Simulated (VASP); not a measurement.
A run of VASP 6.6.1 is set up as follows.

File INCAR:

```
SYSTEM = NaTe4
PREC     = Accurate       ! precision mode
ENCUT    = 600            ! plane-wave cutoff, eV
EDIFF    = 1E-6           ! SCF threshold, eV
ISMEAR   = 0              ! smearing method
SIGMA    = 0.1            ! smearing width, eV
LREAL    = .False.        ! projectors in reciprocal space
LASPH    = .True.         ! aspherical terms in the spheres
NELM     = 100            ! most SCF steps
ALGO     = Fast           ! electronic algorithm
ISIF     = 3              ! what is computed and relaxed
LWAVE    = .False.        ! write WAVECAR
LCHARG   = .False.        ! write CHGCAR
GGA      = PE             ! functional
IVDW     = 12             ! dispersion correction
IBRION   = 2              ! ionic algorithm
NSW      = 90             ! ionic steps
EDIFFG   = -0.04          ! ionic threshold
```

KPOINTS

```
regular mesh
0
Gamma
  4 4 6
  0 0 0
```

The input POSCAR:

```
NaTe4
1.0
    6.2716740000      0.0000000000      0.0000000000
    0.0000000000      6.2716740000      0.0000000000
    0.0000000000      0.0000000000      3.4456506800
Na Te
1 4
Direct
    0.0000000000      0.0000000000      0.5000000000
    0.2500000000      0.7500000000      0.0000000000
    0.2500000000      0.2500000000      0.0000000000
    0.7500000000      0.7500000000      0.0000000000
    0.7500000000      0.2500000000      0.0000000000
```

Potentials or basis: VASP PAW PBE potentials, recommended.

Launch:

```bash
$ cat potpaw_PBE.64/Na_pv/POTCAR potpaw_PBE.64/Te/POTCAR > POTCAR
$ mpirun -np 1 vasp_std > vasp.out
```

(1) Predict the relaxed volume.

(2) Predict the energy gained by relaxing.

Results:

(1) 34.36 Å³/atom.

(2) 254.7 meV/atom.

Caveat: the volume moved by over fifteen percent.

The PBE+D3(BJ) cell relaxation behind this (5 atoms in its input) took 8.2 min of wall time on one MPI rank of Intel Xeon Platinum 8559C (Emerald Rapids). The host was shared with other jobs, which can slow a run.

A second look at the settings:

There is a warning in the output of the VASP run above:

```
Your highest band is occupied at some k-points! Unless you are
performing a calculation for an insulator or semiconductor, without
unoccupied bands, you have included TOO FEW BANDS!! Please increase
the parameter NBANDS in file INCAR to ensure that the highest band
is unoccupied at all k-points. It is always recommended to include
a few unoccupied bands to accelerate the convergence of
molecular-dynamics runs (even for insulators or semiconductors),
since the presence of unoccupied bands improves wavefunction
prediction and helps to suppress 'band-crossings'.
```

With 19 bands the highest one wasn't always empty. A run without an empty band can't tell whether further states should be occupied, and if they should, its results are off.

The run was repeated with this line in the INCAR, all else as before:

```
NBANDS = 27
```

The warning no longer appears.

|  | first run | second run |
| --- | --- | --- |
| relaxed volume per atom (Å³) | 34.36 | 34.59 |

The relaxed cell differs a little between the runs, which may also reflect where each relaxation stopped.

Both runs used VASP 6.6.1, the later one in a build with local bug fixes that don't change this comparison. The second took 10 min on one core of an Intel Xeon 6975P-C, on a shared host.
